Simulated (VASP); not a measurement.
# In2Ge (P-3m1) in VASP: a series of runs, part 2 of 2

VASP 6.6.1. The steps go on from the part before.

## (3) Relaxation of cell and atoms, PBE

This run uses another cell than the first one, of 25.00 Å³/atom.

INCAR

```
SYSTEM = In2Ge
  PREC = Accurate
  ENCUT = 600
  EDIFF = 1E-7
  ISMEAR = 0
  SIGMA = 0.1
  LREAL = .False.
  LASPH = .True.
  NELM = 100
  ALGO = Normal
  ISIF = 3
  LWAVE = .False.
  LCHARG = .False.
  GGA = PE
  IBRION = 2
  NSW = 90
  EDIFFG = -0.04
```

KPOINTS

```
regular mesh
0
Gamma
  6 6 4
  0 0 0
```

POSCAR

```
In2Ge
1.0
    3.4197712220      0.0000000000      0.0000000000
   -1.7098856110      2.9616087534      0.0000000000
    0.0000000000      0.0000000000      7.4057435155
In Ge
2 1
Direct
    0.3333333333      0.6666666667      0.6855774322
    0.6666666667      0.3333333333      0.3144225678
    0.0000000000      0.0000000000      0.0000000000
```

Potentials or basis: VASP PAW PBE potentials, release 64 (In_d, Ge_d).

Launch:

```bash
> cat potpaw_PBE.64/In_d/POTCAR potpaw_PBE.64/Ge_d/POTCAR > POTCAR
> mpirun -np 1 vasp_std > vasp.out
```

OUTCAR:

```text
SYSTEM = In2Ge
   PREC = Accurate
   ENCUT = 600
   EDIFF = 1E-7
   ISMEAR = 0
   LREAL = .False.
   LASPH = .True.
   NELM = 100
   ISIF = 3
   GGA = PE
   IBRION = 2
   NSW = 90
   EDIFFG = -0.04

 ion  position               nearest neighbor table
   1  0.333  0.667  0.686-   3 3.05   3 3.05   3 3.05   2 3.38   2 3.38   2 3.38
   2  0.667  0.333  0.314-   3 3.05   3 3.05   3 3.05   1 3.38   1 3.38   1 3.38
   3  0.000  0.000  0.000-   1 3.05   2 3.05   2 3.05   1 3.05   2 3.05   1 3.05

  LATTYP: Found a hexagonal cell.
 ALAT       =     3.4197712220
 C/A-ratio  =     2.1655669443

  Lattice vectors:

 A1 = (   3.4197712220,   0.0000000000,   0.0000000000)
 A2 = (  -1.7098856110,   2.9616087534,   0.0000000000)
 A3 = (   0.0000000000,   0.0000000000,   7.4057435155)

Analysis of symmetry for initial positions (statically):
=====================================================================
 Subroutine PRICEL returns:
 Original cell was already a primitive cell.

 Routine SETGRP: Setting up the symmetry group for a
 hexagonal supercell.

 Subroutine GETGRP returns: Found 12 space group operations
 (whereof 12 operations were pure point group operations)
 out of a pool of 24 trial point group operations.

The static configuration has the point symmetry D_3d.

Analysis of symmetry for dynamics (positions and initial velocities):
=====================================================================
 Subroutine PRICEL returns:
 Original cell was already a primitive cell.

 Routine SETGRP: Setting up the symmetry group for a
 hexagonal supercell.

 Subroutine GETGRP returns: Found 12 space group operations
 (whereof 12 operations were pure point group operations)
 out of a pool of 24 trial point group operations.
[... 116 lines left out ...]
   EFERMI =   0.00;   METHOD = LEGACY
   ISMEAR =     0;   SIGMA  =   0.10  broadening in eV -4-tet -1-fermi 0-gaus
   EFERMI_NEDOS =   21; number of points for ismear=-14 and -15
   IALGO  =     38    algorithm
   IMIX   =      4    mixing-type and parameters
     AMIX     =   0.40;   BMIX     =  1.00
     AMIX_MAG =   1.60;   BMIX_MAG =  1.00
  volume/ion in A,a.u.               =      25.00       168.72
  Fermi-wavevector in a.u.,A,eV,Ry     =   1.327589  2.508780 23.980172  1.762493
  Thomas-Fermi vector in A             =   2.456890
   LORBIT       =      0    0 simple, 1 ext, 2 COOP (PROOUT), +10 PAW based schemes
   GGA     = PE    functional components
   LHFCALC =     F    Hartree Fock is set to
   AEXX    =    0.0000 exact exchange contribution
   IVDW    =     0    specifies the selected vdW correction
   LEPSILON=     F    determine dielectric tensor
   LRPA    =     F    only Hartree local field effects (RPA)
 conjugate gradient relaxation of ions
 non-spin polarized calculation
 Gauss-broadening in eV      SIGMA  =   0.10
  energy-cutoff  :      600.00
  volume of cell :       75.01
 maximum number of plane-waves:      2523
 NGX is ok and might be reduce to    28
   NGX = 13   NGY = 13   NGZ = 29

 number of electron      39.9999989 magnetization

 Free energy of the ion-electron system (eV)
  ---------------------------------------------------
  ext. energy  EPLUGINS =         0.00000000
  ---------------------------------------------------
  free energy    TOTEN  =        -9.16591208 eV

  energy without entropy =       -9.15714764  energy(sigma->0) =       -9.16152986

 E-fermi :   6.7826     XC(G=0): -10.2814

 val. band max:        6.7207862331   @ k =  -0.1667   0.5000   0.2500
 cond. band min:       6.8610738311   @ k =   0.3333   0.0000   0.5000
 fundamental gap:      0.1402875979
 Fermi energy:         6.7826165007

 k-point     1 :       0.0000    0.0000    0.0000
  band No.  band energies     occupation
      1     -17.9547      2.00000
      2     -17.9540      2.00000
      3     -17.9540      2.00000
      4     -17.9428      2.00000
      5     -17.9428      2.00000
      6      -7.8778      2.00000
[... 637 lines left out ...]
     23       9.2099      0.00000
     24       9.2101      0.00000

------------------------ aborting loop because EDIFF is reached ----------------------------------------

  FORCE on cell =-STRESS in cart. coord.  units (eV):
  Direction    XX          YY          ZZ          XY          YZ          ZX
  --------------------------------------------------------------------------------------
  -------------------------------------------------------------------------------------
  Total        0.0030804      0.0030804      0.0932258      0.0000000      0.0000000      0.0000000
  in kB        0.0657988      0.0657988      1.9913759      0.0000000      0.0000000      0.0000000
  external PRESSURE =       0.7076578 kB  Pullay stress =       0.0000000 kB

 VOLUME and BASIS-vectors are now :
 -----------------------------------------------------------------------------
  energy-cutoff  :      600.00
  volume of cell :       75.01
      direct lattice vectors                 reciprocal lattice vectors
     3.419771222  0.000000000  0.000000000     0.292417222  0.168827162  0.000000000
    -1.709885611  2.961608753  0.000000000     0.000000000  0.337654323  0.000000000
     0.000000000  0.000000000  7.405743516     0.000000000  0.000000000  0.135030331

 POSITION                                       TOTAL-FORCE (eV/Angst)
 -----------------------------------------------------------------------------------
     -0.00000      1.97441      5.07721         0.000000     -0.000000     -0.032377
      1.70989      0.98720      2.32853        -0.000000      0.000000      0.032377
      0.00000      0.00000      0.00000        -0.000000      0.000000      0.000000
 -----------------------------------------------------------------------------------
    total drift:                                0.000000      0.000000      0.000000

  FREE ENERGIE OF THE ION-ELECTRON SYSTEM (eV)
  ---------------------------------------------------
  free  energy   TOTEN  =        -9.1659120781 eV

  energy  without entropy=       -9.1571476382  energy(sigma->0) =       -9.16152986

 reached required accuracy - stopping structural energy minimisation
```

OSZICAR:

```text
N       E                     dE             d eps       ncg     rms          rms(c)
DAV:   1     0.337844098193E+03    0.33784E+03   -0.22568E+04  1200   0.362E+03
DAV:   2     0.333572525497E+02   -0.30449E+03   -0.30166E+03  1152   0.641E+02
DAV:   3    -0.769836508214E+01   -0.41056E+02   -0.40852E+02  1448   0.200E+02
DAV:   4    -0.921689816930E+01   -0.15185E+01   -0.15182E+01  1344   0.438E+01
DAV:   5    -0.926029235945E+01   -0.43394E-01   -0.43393E-01  1640   0.711E+00    0.349E+00
DAV:   6    -0.917772250114E+01    0.82570E-01   -0.31428E-01  1416   0.577E+00    0.187E+00
DAV:   7    -0.916705336705E+01    0.10669E-01   -0.48030E-02  1488   0.251E+00    0.455E-01
DAV:   8    -0.916604720005E+01    0.10062E-02   -0.26826E-03  1600   0.516E-01    0.181E-01
DAV:   9    -0.916590120153E+01    0.14600E-03   -0.50668E-04  1328   0.237E-01    0.391E-02
DAV:  10    -0.916590969516E+01   -0.84936E-05   -0.47892E-05  1480   0.720E-02    0.108E-02
DAV:  11    -0.916591169097E+01   -0.19958E-05   -0.82090E-06  1504   0.312E-02    0.425E-03
DAV:  12    -0.916591201193E+01   -0.32096E-06   -0.70981E-07  1552   0.860E-03    0.140E-03
DAV:  13    -0.916591212044E+01   -0.10851E-06   -0.10327E-07   856   0.432E-03    0.208E-04
DAV:  14    -0.916591207812E+01    0.42320E-07   -0.13292E-08   824   0.155E-03
   1 F= -.91659121E+01 E0= -.91615299E+01  d E =-.916591E+01
```

Run time: 56 s. Hardware: 1 thread of Intel Xeon 8259CL, shared host; peak memory 0.23 GiB.

What came out:

| Quantity | Value |
| --- | --- |
| Free energy | -9.1659 eV |
| Pressure after relaxing | 0.1 GPa |
| Largest force after relaxing | 0.032 eV/Å |

Forces in eV/Å, atoms in the order of the input:
```
In   0.000  0.000 -0.032
In   0.000  0.000  0.032
Ge   0.000  0.000  0.000
```

Stress tensor (GPa, compression positive):
```
0.01 0.00 0.00
0.00 0.01 0.00
0.00 0.00 0.20
```

Final structure:
```yaml
crystal:
  lattice:
    - [3.41977, 0.00000, 0.00000]
    - [-1.70989, 2.96161, 0.00000]
    - [0.00000, 0.00000, 7.40574]
  atoms:
    - { symbol: In, position: [0.33333, 0.66667, 0.68558] }
    - { symbol: In, position: [0.66667, 0.33333, 0.31442] }
    - { symbol: Ge, position: [0.00000, 0.00000, 0.00000] }
```

Levels at points of the mesh, in eV from the Fermi level:
| k point | band 17 | band 18 | band 19 | band 20 | band 21 | band 22 |
| --- | --- | --- | --- | --- | --- | --- |
| (0.00, 0.00, 0.00) | -7.28 | -7.16 | 1.07 | 1.65 | 4.27 | 4.27 |
| (0.50, 0.00, 0.00) | -5.28 | -2.79 | -2.77 | -2.30 | -1.98 | 1.70 |
| (0.00, 0.00, 0.50) | -8.79 | -3.96 | -3.32 | 4.26 | 4.26 | 7.09 |
| (0.50, 0.00, 0.50) | -4.86 | -4.29 | -3.86 | 0.15 | 0.61 | 1.34 |

Caveat: the relaxation stopped at its first step, so nothing moved; the highest band isn't always empty, so the run may have too few bands; spin-orbit coupling is left out, which moves the levels of the heavy elements.

## (4) Single point, PBE

This run uses another cell than the first one, of 24.75 Å³/atom.

INCAR

```
SYSTEM = In2Ge
PREC = Accurate ; ENCUT = 520
EDIFF = 1E-6 ; ISMEAR = 0
SIGMA = 0.1 ; LREAL = .False.
LASPH = .True. ; NELM = 80
ALGO = Fast ; ISIF = 2
LWAVE = .False. ; LCHARG = .True.
GGA = PE ; LELF = .True.
LVHAR = .True. ; NBANDS = 27
```

KPOINTS

```
regular mesh
0
Gamma
  18 18 6
  0 0 0
```

POSCAR

```
In2Ge
1.0
    3.3270451190      0.0000000000      0.0000000000
   -1.6635225595      2.8813055926      0.0000000000
    0.0000000000      0.0000000000      7.7464064492
In Ge
2 1
Direct
    0.3333333333      0.6666666667      0.6807161557
    0.6666666667      0.3333333333      0.3192838443
    0.0000000000      0.0000000000      0.0000000000
```

Launch:

```bash
> cat potpaw_PBE.64/In_d/POTCAR potpaw_PBE.64/Ge_d/POTCAR > POTCAR
> mpirun -np 1 vasp_std > vasp.out
```

Wall time 13 min (1 thread of Intel Xeon 8259CL, shared host); peak memory 0.49 GiB.

It converged, with:

```yaml
Free_energy: -9.1963 eV
Pressure: -0.1 GPa
Band_gap_on_the_k_mesh: zero (bands 20 and 21 overlap by 7.04 eV)
```

Levels at points of the mesh, in eV from the Fermi level:
```
           k point  band 17  band 18  band 19  band 20  band 21  band 22  band 23  band 24
(0.00, 0.00, 0.00)    -7.69    -7.38     0.23     0.64     4.95     4.95     8.56     8.56
(0.50, 0.00, 0.00)    -5.05    -2.81    -2.73    -2.44    -2.09     2.24     3.44     4.72
(0.00, 0.00, 0.50)    -8.96    -4.75    -3.68     4.94     4.94     5.94     6.08     9.15
(0.50, 0.00, 0.50)    -4.67    -4.13    -3.80    -0.30     0.25     0.99     1.69     2.39
```

Caveat: spin-orbit coupling is left out, which moves the levels of the heavy elements.

## (5) Summary

| task | cell | k mesh | cutoff (eV) | pressure (GPa) |
| --- | --- | --- | --- | --- |
| relaxation of cell and atoms | relaxed from a = 3.219, b = 3.219, c = 7.884 Å, angles 90.0, 90.0, 120.0°, 3 atoms, atomic positions A | 6 × 6 × 2 | 600 | 0.0 |
| relaxation of cell and atoms | relaxed from a = 3.420, b = 3.420, c = 7.406 Å, angles 90.0, 90.0, 120.0°, 3 atoms, atomic positions B | 6 × 6 × 4 | 600 | 0.1 |
| single point | a = 3.327, b = 3.327, c = 7.746 Å, angles 90.0, 90.0, 120.0°, 3 atoms, atomic positions C | 18 × 18 × 6 | 520 | -0.1 |

Alike in all rows: level PBE; potentials or basis VASP PAW PBE potentials, release 64 (In_d, Ge_d); no spin polarisation; smearing gaussian 0.1 eV.

Caveats: some runs use coarse meshes; spin-orbit coupling is left out, which moves the levels of the heavy elements; the highest band isn't always empty, so the run may have too few bands (at least some runs); the relaxation stopped at its first step, so nothing moved (at least some runs).

Absolute energies hang on the potentials; compare differences alone.

Checking the settings:

The output of one of the VASP runs behind these results (In2Ge, PBE, 6×6×2 mesh; its input isn't in this part, but step 5 uses its results) holds a warning:

```
Your highest band is occupied at some k-points! Unless you are
performing a calculation for an insulator or semiconductor, without
unoccupied bands, you have included TOO FEW BANDS!! Please increase
the parameter NBANDS in file INCAR to ensure that the highest band
is unoccupied at all k-points. It is always recommended to include
a few unoccupied bands to accelerate the convergence of
molecular-dynamics runs (even for insulators or semiconductors),
since the presence of unoccupied bands improves wavefunction
prediction and helps to suppress 'band-crossings'.
```

With 24 bands the highest one wasn't always empty. A run without an empty band can't tell whether further states should be occupied, and if they should, its results are off.

So the calculation was run again with this line in the INCAR, and nothing else changed:

```
NBANDS = 34
```

The warning no longer appears.

|  | first run | second run |
| --- | --- | --- |
| energy per atom, σ → 0 (eV) | -3.0354 | -3.0354 |
| relaxed volume per atom (Å³) | 25.02 | 24.99 |
| relaxed length of the first cell vector (Å) | 3.444 | 3.443 |
| relaxed length of the third cell vector (Å) | 7.306 | 7.304 |

Here the values hardly move, which could only be known by checking.

Both runs used VASP 6.6.1, the later one in a build with local bug fixes. The second took 124 s on one core of an Intel Xeon 6975P-C, on a shared host.
